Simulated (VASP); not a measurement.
A run of VASP 6.6.1 is set up as follows.

The input INCAR:

```
ALGO     = Normal         # electronic algorithm
EDIFF    = 1E-7           # SCF threshold, eV
EDIFFG   = -0.08          # ionic threshold
ENCUT    = 500            # plane-wave cutoff, eV
GGA      = PE             # functional
GGA_COMPAT= False        
IBRION   = 2              # ionic algorithm
ISIF     = 3              # what is computed and relaxed
ISMEAR   = 0              # smearing method
LASPH    = True           # aspherical terms in the spheres
LCHARG   = False          # write CHGCAR
LREAL    = False          # projectors in reciprocal space
LWAVE    = False          # write WAVECAR
NELM     = 120            # most SCF steps
NELMIN   = 4            
NSW      = 36             # ionic steps
PREC     = Accurate       # precision mode
SIGMA    = 0.15           # smearing width, eV
```

The input KPOINTS:

```
k-points
0
Gamma
  3 3 3
```

Contents of POSCAR:

```
HfZrSe3
1.0
    4.9278757400      0.0000000000      0.0000000000
    0.0000000000      4.9278757400      0.0000000000
    0.0000000000      0.0000000000      4.9278757400
Zr Hf Se
1 1 3
Direct
    0.0000000000      0.0000000000      0.0000000000
    0.5000000000      0.5000000000      0.5000000000
    0.5000000000      0.5000000000      0.0000000000
    0.5000000000      0.0000000000      0.5000000000
    0.0000000000      0.5000000000      0.5000000000
```

Potentials or basis: VASP PAW PBE potentials, release 64 (Zr_sv, Hf_pv, Se).

The run is started by

```console
$ cat potpaw_PBE.64/Zr_sv/POTCAR potpaw_PBE.64/Hf_pv/POTCAR potpaw_PBE.64/Se/POTCAR > POTCAR
$ mpirun -np 1 vasp_std > vasp.out
```

Task: Predict the space group after relaxing (to 0.1 Å).

Result: Pm-3m (No. 221).

Task: What does it give for the relaxed cell?

Result: a = 5.076 Å, b = 5.076 Å, c = 5.076 Å, α = 90.00°, β = 90.00°, γ = 90.00°.

Task: Estimate the relaxed volume.

Result: 26.16 Å³/atom.

Final structure:
```cif
data_structure
_symmetry_space_group_name_H-M 'P 1'
_symmetry_Int_Tables_number 1
_cell_length_a 5.0761
_cell_length_b 5.0761
_cell_length_c 5.0761
_cell_angle_alpha 90.000
_cell_angle_beta 90.000
_cell_angle_gamma 90.000
_cell_volume 130.80
loop_
_atom_site_label
_atom_site_type_symbol
_atom_site_fract_x
_atom_site_fract_y
_atom_site_fract_z
_atom_site_occupancy
Zr1 Zr 0.00000 0.00000 0.00000 1
Hf1 Hf 0.50000 0.50000 0.50000 1
Se1 Se 0.50000 0.50000 0.00000 1
Se2 Se 0.50000 0.00000 0.50000 1
Se3 Se 0.00000 0.50000 0.50000 1
```

Caveat: the k points lie up to 0.41 Å⁻¹ apart in the final cell; the highest band isn't always empty, so the run may have too few bands.

Cost: the PBE cell relaxation behind this (5 atoms in its input) took 88 s on one MPI rank of Intel Xeon (Emerald Rapids). The host was shared with other jobs.

A second look at the settings:

The output of the VASP run above holds a warning:

```
Your highest band is occupied at some k-points! Unless you are
performing a calculation for an insulator or semiconductor, without
unoccupied bands, you have included TOO FEW BANDS!! Please increase
the parameter NBANDS in file INCAR to ensure that the highest band
is unoccupied at all k-points. It is always recommended to include
a few unoccupied bands to accelerate the convergence of
molecular-dynamics runs (even for insulators or semiconductors),
since the presence of unoccupied bands improves wavefunction
prediction and helps to suppress 'band-crossings'.
```

With 24 bands the highest one wasn't always empty. A run without an empty band can't tell whether further states should be occupied, and if they should, its results are off.

The run was repeated with this line in the INCAR, and nothing else changed:

```
NBANDS = 34
```

The warning no longer appears.

|  | first run | second run |
| --- | --- | --- |
| energy per atom, σ → 0 (eV) | -6.0749 | -6.0808 |
| relaxed volume per atom (Å³) | 26.16 | 26.18 |
| relaxed length of the first cell vector (Å) | 5.076 | 5.078 |

With the change the energy per atom falls by 0.0059 eV. As far as this setting goes, the second run's values are the better ones. But the second run ends far from its input cell, whose plane waves it kept, so it should be relaxed again from there. The other settings and the input cell are as before, and weren't tested.

Both runs used VASP 6.6.1, the later one in a build with local bug fixes that don't change this comparison. The second took 48 s on one core of an Intel Xeon 6975P-C, on a shared host.
